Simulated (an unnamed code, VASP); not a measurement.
# GaAs: VASP beside the unnamed code, part 2 of 2

Wanted: the spread between two codes on one cell, functional and k mesh. The cell is taken from a series of runs on this material, whose earlier steps may have relaxed, scaled, displaced or heated it; both programs get it as it stands.

VASP 6.6.1 and the unnamed code.

So far: The structure; VASP: G0W0 gap, HSE06 form with 90 % exact exchange, screening 0.2078 1/A.

**3. The unnamed code: G0W0 gap, HSE06 form with 90 % exact exchange, screening 0.2078 1/A**

Level of this step: the unnamed code beside VASP: G0W0 on Kohn-Sham DFT, plane waves, HSE06 form with 90 % exact exchange, screening 0.2078 1/A (unnamed code).

The unnamed code runs on its PAW soft_1 files.

The same cell, functional and mesh now go to the unnamed code, which takes its cutoff from its data sets.

input.yaml

```yaml
crystal:
  lattice:
    - [0.0, 2.82685, 2.82685]
    - [2.82685, 0.0, 2.82685]
    - [2.82685, 2.82685, 0.0]
  atoms:
    - { symbol: Ga, position: [0.0, 0.0, 0.0] }
    - { symbol: As, position: [0.25, 0.25, 0.25] }
kpoints:
  mp_grid: { grid: [6, 6, 6] }
hamiltonian:
  xc:
    exchange: pbe
    correlation: pbe
    exx: { coeff: 0.9, omega: 0.2078 }
  pseudopotentials: { kind: paw, paw: { folder: soft_1 } }
scf:
  occupations: { method: fixed }
gw:
  n_empty_bands: 188
  ecut_chi: 150.0
  qp_bands: [v2, c2]
  qp_kpoints: band_edges
  screening: { model: contour_deformation }
```

Run with:

```sh
$ dft run input.yaml --threads 3 --pin off --max-ram 92160MiB --backend cuda --events-out ev --progress --plain --runs-dir out --devices 1 --max-vram 13GiB
```

Numbers of over 12 decimals in the logs are rounded to 6 here.

The log of the run:

```text
GPUs: using 1 of 1 available (devices: 1).
Engine: dft, x86_64-unknown-linux-gnu
Pseudopotentials: kind: paw
Pseudopotential: Ga, paw, valence charge 13, recommended cutoff 420 eV (normal), soft_1/Ga.paw
Pseudopotential: As, paw, valence charge 15, recommended cutoff 420 eV (normal), soft_1/As.paw
Functional definition: unnamed
  parameter a_1 = 0.9
  parameter omega_1 = 0.2078/angstrom
  exchange = pbe_x + (-a_1)*pbe_x_sr(omega_1) + a_1*exact_x_sr(omega_1)
  correlation = pbe_c
davidson cushion auto → on  (no smearing: the cushion is to keep the highest requested band from converging to the state above it; pin scf.eigensolver.cushion to override)
device memory: the entry about to start is reckoned to put 0.5 GiB on a device that reports 57.9 GiB free (of which the cap on the GPU budget leaves the run 13.0 GiB)
GPU FFT provider: cuFFT
GPU libraries: cuBLAS 13.8.2, cuFFT 12.4.0, cuSOLVER 12.3.4
Crystal: 2 atoms, lattice volume = 45.179 Å³
Basis set: ecut = 420 eV, 893 PW (Γ)
Bands: 18, of which v1, the nominal top of the filled ones, is band 14 counted from 1 (13 counted from 0)
Symmetry: 24 space group operations
Space group: F-43m (ITA 216), of the structure as read, at distance tolerance 3.6e-5 Å
k-points: 16 of 216 (time reversal used)
Non-local potential: Ga, projectors of the file, l = 0: 2, l = 1: 2, l = 2: 3, l = 3: 1
Non-local potential: As, projectors of the file, l = 0: 2, l = 1: 2, l = 2: 3, l = 3: 1
PAW form: soft (Blöchl's): semilocal exchange-correlation on the pseudo side does not see the compensation charge
PAW frozen core: Ga, regenerated for the run's functional, and the local potential with it (the file was generated under x = pbe(κ = 0.804, μ = 0.219515), c = pbe(β = 0.066725))
PAW frozen core: As, regenerated for the run's functional, and the local potential with it (the file was generated under x = pbe(κ = 0.804, μ = 0.219515), c = pbe(β = 0.066725))
PAW one-centre angular grid: Ga, 590 points (default); XC on 64 Gauss nodes
PAW one-centre angular grid: As, 590 points (default); XC on 64 Gauss nodes
Initial density: superposition of atomic densities (chi_scale 0.1, normalization cell, long waves kept (reshape's long-wave potential 0.00 eV rms))
Initial wavefunctions: pseudopotential atomic-orbital guess
GPU buffer pool allocated for 19683 grid points (all kernels)
GPU transforms: local potential and band sums: pruned to the plane-wave sphere, on 25×27×27
Functional: x = pbe(κ = 0.804, μ = 0.219515), c = pbe(β = 0.066725), warm-up for x = pbe(κ = 0.804, μ = 0.219515) + 0.9 (exact − pbe) at short range (hse, ω = 0.2078 Å⁻¹), c = pbe(β = 0.066725)
SCF iter   1: F=—  HF=-8639.854610 eV  |F-HF|=—  |Δ(HF+E_count)|=         —  Δρ=4.41e-2  dr2=4.57e-1  ethr=1.00e-1  ⟨swp⟩=5.2  Hψ=824  notcnv=0
preconditioner: auto → none  [insulator: Δε(μ)=0.534 eV  Ē_g=15.752 eV  n_scr=14 (ndim 8)  ℏωp=23.4 eV  f_vac=0.001]
SCF iter   2: F=—  HF=-8639.846954 eV  |F-HF|=—  |Δ(HF+E_count)|=   7.66e-3  Δρ=1.98e-2  dr2=1.04e-1  ethr=1.63e-3  ⟨swp⟩=4.2  Hψ=809  notcnv=0
iter 3 solved again at ethr=1.61e-5 eV; its pass at ethr=3.70e-4 eV (dr2=4.50e-3 eV) is discarded
SCF iter   3: F=—  HF=-8639.839658 eV  |F-HF|=—  |Δ(HF+E_count)|=   7.30e-3  Δρ=4.41e-3  dr2=4.38e-3  ethr=1.61e-5  ⟨swp⟩=3.9  Hψ=1503  notcnv=0
SCF iter   4: F=—  HF=-8639.834274 eV  |F-HF|=—  |Δ(HF+E_count)|=   5.38e-3  Δρ=1.07e-3  dr2=4.94e-4  ethr=1.56e-5  ⟨swp⟩=4.0  Hψ=1003  notcnv=0
SCF iter   5: F=—  HF=-8639.834154 eV  |F-HF|=—  |Δ(HF+E_count)|=   1.20e-4  Δρ=5.51e-4  dr2=5.72e-5  ethr=1.77e-6  ⟨swp⟩=3.0  Hψ=702  notcnv=0
SCF iter   6: F=-8639.834187 eV  HF=-8639.834195 eV  |F-HF|=8.29e-6  |Δ(HF+E_count)|=   4.12e-5  Δρ=1.65e-4  dr2=1.56e-5  ethr=2.04e-7  ⟨swp⟩=4.2  Hψ=908  notcnv=0
SCF 1 stopped early in 6 iterations: F = -8639.834187 eV  dr2 = 1.56e-5
  greatest PAW one-centre occupation: 0.999 electrons in one spin orbital (limit 2), on the As atom at site 1 (counted from 0), in its partial waves of l = 2
device memory: the entry about to start is reckoned to put 1.2 GiB on a device that reports 57.9 GiB free (of which the cap on the GPU budget leaves the run 13.0 GiB)
GPU FFT provider: cuFFT
GPU libraries: cuBLAS 13.8.2, cuFFT 12.4.0, cuSOLVER 12.3.4
Initial density: handed on by an earlier stage of this run
Initial wavefunctions: those handed on with the density
GPU buffer pool allocated for 19683 grid points (all kernels)
GPU transforms: local potential and band sums: pruned to the plane-wave sphere, on 25×27×27
Functional: x = pbe(κ = 0.804, μ = 0.219515) + 0.9 (exact − pbe) at short range (hse, ω = 0.2078 Å⁻¹), c = pbe(β = 0.066725)
[...]
preconditioner: auto → none  [insulator: Δε(μ)=3.858 eV  Ē_g=24.813 eV  n_scr=14 (ndim 8)  ℏωp=23.4 eV  f_vac=0.079]
SCF iter   2: F=—  HF=-8647.095111 eV  |F-HF|=—  |Δ(HF+E_count)|=   5.23e-6  Δρ=7.06e-5  dr2=1.80e-6  ethr=6.94e-9  ⟨swp⟩=4.4  Hψ=1210  notcnv=0  defer=1
iter 3 solved again at ethr=2.88e-10 eV; its pass at ethr=5.25e-9 eV (dr2=8.07e-8 eV) is discarded
SCF iter   3: F=—  HF=-8647.095111 eV  |F-HF|=—  |Δ(HF+E_count)|=   3.35e-7  Δρ=1.09e-5  dr2=2.53e-7  ethr=2.88e-10  ⟨swp⟩=3.1  Hψ=1588  notcnv=0
SCF iter   4: F=-8647.095111 eV  HF=-8647.095111 eV  |F-HF|=1.72e-8  |Δ(HF+E_count)|=   1.06e-7  Δρ=4.65e-6  dr2=2.48e-8  ethr=2.88e-10  ⟨swp⟩=4.4  Hψ=1010  notcnv=0
[...]
NSCF: frozen V_eff on 1 k-points
device memory: the entry about to start is reckoned to put 0.3 GiB on a device that reports 61.6 GiB free (of which the cap on the GPU budget leaves the run 13.0 GiB)
NSCF: frozen V_eff on 1 k-points
hybrid SCF converged: 3 outer / 16 inner (+6 warm-up), last move |dexx| = 6.53e-6 eV, tail = 5.67e-7 eV
Stability not checked: this state was not tested for a lower state beside it, because the functional holds exact exchange (a hybrid, or Hartree-Fock), whose exchange loop this test does not read (fock_operator; see scf.lower_state_search)
Free energy (F): -8647.095109 eV
Frozen-core exchange: fock
Harris-Foulkes:  -8647.095109 eV  (|F-HF|=1.72e-8)
Internal energy: -8647.095109 eV  (E = F + TS)
E sigma→0 (E₀):  -8647.095109 eV
Fermi energy:    6.251314 eV
--- Per-component energies (eV) ---
  E_band       = -596.367652
  E_kinetic    = 204.201059
  E_local      = -3665.464900  (includes V_loc(G=0)·N_el)
  E_nonlocal   = -489.067252
  E_hartree    = 2152.846145
  E_xc         = -43.507504
  E_vxc        = -40.386084  (∫ρ·V_xc dr)
  E_exx        = -397.338889  (= α·E_x^exact, valence–valence)
  E_paw        = -3707.396781  (= ΣΔE_a)
  E_vpaw       = -116.669260  (= ΣTr[D̂ρ^β])
  E_aug_tail   = -0.000248  (compensation charges beyond the density's cutoff)
  E_ewald      = -2698.727786
  E_core_change = -2.638952  (= ΣΔE_core)
  E_smearing   = -0.000000  (= −TS)
  E_closure    = 0.000000  (closes the sum)
  Σ components = -8647.095109   (vs F -8647.095109, Δ=0.00e0)
--- Band table (eV; the first three rows and the last of 16) ---
  k-point 0: bands = [... 10 lower, -10.6383, 6.2513, 6.2513, 6.2513, 10.5825, 13.1210]
  k-point 1: bands = [... 10 lower, -10.2177, 3.3247, 5.8063, 5.8063, 11.3209, 13.7868]
  k-point 2: bands = [... 10 lower, -9.1078, -0.4359, 5.1109, 5.1109, 10.6841, 14.1804]
  k-point 15: bands = [... 10 lower, -7.1743, -2.1371, 1.9896, 2.2540, 12.2478, 12.8512]
  guard bands above this table: 2 of the run's 18 bands. The solve was not asked for them (output.publish_guard_bands: true or output.eigenvalues: true publishes all)
--- G₀W₀: contour deformation, 6 samples at zero and on the imaginary axis and 2 off it, 216 q-points, 188 empty bands' worth ---
  eigenvalues of the whole cell's RPA ε∞ on this k-mesh (on a slab, of 1 + 4πα/V) = 5.4266, 5.4266, 5.4266; static W/v taken at q = 0 is 0.184279
  bands read: the sum over 202 bands ends inside a degenerate multiplet in 2 slots, whose members it reads at an even weight; the widest, k=0: bands 202 to 204 (counted from 1) at 1/3 each
  gw.qp_kpoints: band_edges: 10 of 16 stored k-points solved, in 2 passes; an edge of the gap read off the rows below is read off those points alone
    valence top: of the k-points left out ik 7 came nearest to being solved in a further pass, in band 14 (counted from 1, as in the quasiparticle table): it holds the edge there only if its correction is more favourable than any solved in that band by at least 1.098 eV; those differ by 0.390 eV
    conduction bottom: of the k-points left out ik 11 came nearest to being solved in a further pass, in band 15 (counted from 1, as in the quasiparticle table): it holds the edge there only if its correction is more favourable than any solved in that band by at least 0.703 eV; those differ by 0.468 eV
    ik  band        ε_KS         Σx   Σc(E_QP)       V_xc       Z   E_QP_lin       E_QP  E_QP is
     0    13      6.2513   -16.6042     0.8132   -16.4361  0.8425     6.8944     6.8964  root
     0    14      6.2513   -16.6042     0.8132   -16.4361  0.8425     6.8944     6.8964  root
     0    15     10.5825   -10.0617    -3.6999   -12.9604  0.8484     9.7845     9.7812  root
     0    16     13.1210    -7.0590    -3.6865   -10.1219  0.8421    12.5000    12.4974  root
     1    13      5.8063   -16.3857     0.8718   -16.1943  0.8409     6.4842     6.4866  root
     1    14      5.8063   -16.3857     0.8718   -16.1943  0.8409     6.4842     6.4866  root
     1    15     11.3209    -8.8019    -3.6523   -11.7590  0.8469    10.6283    10.6256  root
     1    16     13.7868    -7.1260    -3.7949   -10.2266  0.8382    13.0960    13.0926  root
     2    13      5.1109   -16.2130     0.9966   -15.9711  0.8378     5.8625     5.8656  root
     2    14      5.1109   -16.2130     0.9966   -15.9711  0.8378     5.8625     5.8656  root
     2    15     10.6841    -8.4937    -3.5337   -11.4420  0.8496    10.1006    10.0987  root
     2    16     14.1804    -6.6358    -3.8390    -9.7785  0.8375    13.4878    13.4842  root
     3    13      4.8241   -16.1763     1.0520   -15.9155  0.8365     5.6117     5.6152  root
     3    14      4.8241   -16.1763     1.0520   -15.9155  0.8365     5.6117     5.6152  root
     3    15     10.4048    -8.5820    -3.4930   -11.5226  0.8504     9.8539     9.8523  root
     3    16     14.0198    -6.3844    -3.7987    -9.5300  0.8395    13.3698    13.3667  root
     4    13      5.0396   -16.0101     0.9850   -15.7750  0.8378     5.7865     5.7895  root
     4    14      5.0396   -16.0101     0.9850   -15.7750  0.8378     5.7865     5.7895  root
     4    15     11.7563    -6.8389    -3.5459    -9.8630  0.8477    11.2361    11.2345  root
     4    16     12.8371    -9.1246    -3.8495   -12.1524  0.8399    12.0197    12.0154  root
     6    13      3.1269   -15.6725     1.2862   -15.3198  0.8274     4.0544     4.0604  root
     6    14      4.1991   -15.9294     1.1520   -15.6344  0.8334     5.0517     5.0561  root
     6    15     11.6078    -7.5938    -3.5774   -10.6209  0.8475    11.0593    11.0576  root
     6    16     13.9515    -6.8618    -3.8730   -10.0099  0.8373    13.2305    13.2266  root
[...]
10    13      2.1383   -15.2796     1.5065   -14.8639  0.8196     3.2196     3.2292  root
    10    14      3.2259   -15.7122     1.3343   -15.3573  0.8275     4.1988     4.2053  root
    10    15     10.7049    -6.3915    -3.4333    -9.4282  0.8521    10.3093    10.3084  root
    10    16     12.5470    -6.7612    -3.6855    -9.8771  0.8439    11.9796    11.9775  root
    12    13      2.8240   -15.6531     1.4114   -15.2771  0.8247     3.8518     3.8595  root
    12    14      2.8240   -15.6531     1.4114   -15.2771  0.8247     3.8518     3.8595  root
    12    15     10.1094    -5.9033    -3.3698    -8.9402  0.8545     9.7771     9.7764  root
    12    16     10.5787    -6.9592    -3.4049    -9.9793  0.8519    10.1946    10.1938  root
```

Elapsed: 43 s, on 1 × NVIDIA H100 80GB HBM3 (shared by up to 6 runs) with 3 threads of AMD EPYC 7R13 (Zen 3), shared host; peak memory 1.5 GiB.

The column dr2 measures how far the density is from self-consistency, as an energy; F and HF (Harris–Foulkes) agree once it is small.

**4. Side by side**

Known differences besides the potentials themselves: exact exchange at q = 0 is treated differently, which shows on coarse meshes; VASP keeps PBE cores, the unnamed code makes them for the functional; fixed occupations in the unnamed code, narrow Gaussian smearing in VASP; the data sets hold 28 valence electrons in the unnamed code (on its PAW soft_1 files) and 18 in VASP; the cutoff is 420 eV in the unnamed code and 430 eV in VASP; the unnamed code integrates over frequency by contour deformation, VASP on a grid of NOMEGA points; the unnamed code's G0W0 levels solve the quasiparticle equation, VASP's are linearised. Total energies have different zeros and are not compared.

Both answers:

| quantity | unnamed code | VASP | difference |
| --- | --- | --- | --- |
| G0W0 gap on the mesh (eV) | 2.88 | 1.81 | +1.07 |
| Kohn-Sham gap under it (eV) | 3.86 | 1.40 | +2.46 |

**5. Summary of results**

```yaml
difference_in_g0w0_gap_on_the_mesh_g0w0_gap_hse06_form_with_90_exact_exchange_screening_0p2078_1_a: 1.1 eV
```

What this shows: The difference in G0W0 gap on the mesh is 1.1 eV (G0W0 gap, HSE06 form with 90 % exact exchange, screening 0.2078 1/A). The data sets hold unlike numbers of valence electrons (28 in the unnamed code and 18 in VASP), so part of the differences comes from the potentials. Part of the difference in the G0W0 gap can come from VASP's linearised levels. Such differences can come from data sets, numerical settings and the points named under the comparisons, not from the functional's error against experiment.

**Correction: the share of exact exchange, and the frequency grid**

The input and log of the run discussed here aren't shown above.

The two programs did not start from the same functional. The comparison was meant to have 90 % exact exchange, as the headings say and as the unnamed code was given, but the INCAR of VASP's G0W0 run has AEXX = 0.25. That is a valid input, so VASP had no reason to object, and the first comparison says nothing about the programs. The ground state, the empty bands and the GW step all have to be run again with the right share.

The frequency grid is coarse too. NOMEGA = 64 has to cover frequencies up to 185 eV, and near 10 eV its points are 0.39 eV apart. Unless CSHIFT is set, fewer frequencies also mean a wider broadening of the response, and a wide broadening shifts the quasiparticle levels.

The cure is more frequencies, with the end of the grid's dense part (OMEGAMAX) set by hand. CSHIFT is fixed as well, or the broadening would change with every grid. After a fresh ground state and empty bands, the GW step runs with these changes:

```diff
-AEXX = 0.25
+AEXX = 0.9
-HFSCREEN = 0.2
+HFSCREEN = 0.2078
-NOMEGA = 64
+NOMEGA = 384
+MAXMEM = 1400
+OMEGAMAX = 30
+CSHIFT = 0.2
```

MAXMEM only caps each rank's memory. The series that tests it:

| run | NOMEGA | OMEGAMAX (eV) | CSHIFT (eV) | spacing near 10 eV (eV) | gap (eV) |
| --- | --- | --- | --- | --- | --- |
| first run | 64 | default | default | 0.39 | 1.811 |
| with AEXX mended | 64 | default | default | 0.53 | 2.873 |
| test | 192 | 30 | 0.4 | 0.30 | 2.880 |
| test | 192 | 30 | 0.2 | 0.30 | 2.871 |
| rerun | 384 | 30 | 0.2 | 0.15 | 2.871 |

Doubling the grid from 192 to 384 points moves the gap by under 1 meV. Halving the broadening from 0.4 to 0.2 eV moves it by 9 meV. That leaves about 0.02 eV of doubt from the frequency integration. The first run was on 8 MPI ranks of Intel Xeon Platinum 8488C (Sapphire Rapids), shared host. The new runs used another build of VASP 6.6.1, on 8 MPI ranks of AMD EPYC (Zen 4) in a virtual machine, shared host.

The quasiparticle gap on this mesh is 2.87 eV, not 1.81 eV: the first set-up put it 1.06 eV (37 %) too low. The reruns keep the bands, response cutoff and k mesh of the first, so they say nothing about convergence in those.

Beside the unnamed code, whose run is unchanged:

| quantity (eV) | unnamed code | VASP, first | VASP, rerun | difference, first | difference, rerun |
| --- | --- | --- | --- | --- | --- |
| G0W0 gap | 2.88 | 1.81 | 2.87 | +1.07 | +0.01 |
| starting gap | 3.86 | 1.40 | 3.90 | +2.46 | -0.04 |

The two programs' G0W0 gaps were 1.07 eV apart, and now are 0.01 eV apart. Most of the first difference came from VASP's set-up.

[Lines on the potential files, build, host, timing and source positions are cut from VASP's logs without a mark.]

[Logs are printed without paths, hosts, clocks, repeated set-up lines and the standing remarks that a program may print on its own settings, such as how far it seeks lower states.]

[Hosts, paths, dates, database ids (printed as entryN), source tags and the programs' standing remarks are cut or masked in the printed files.]
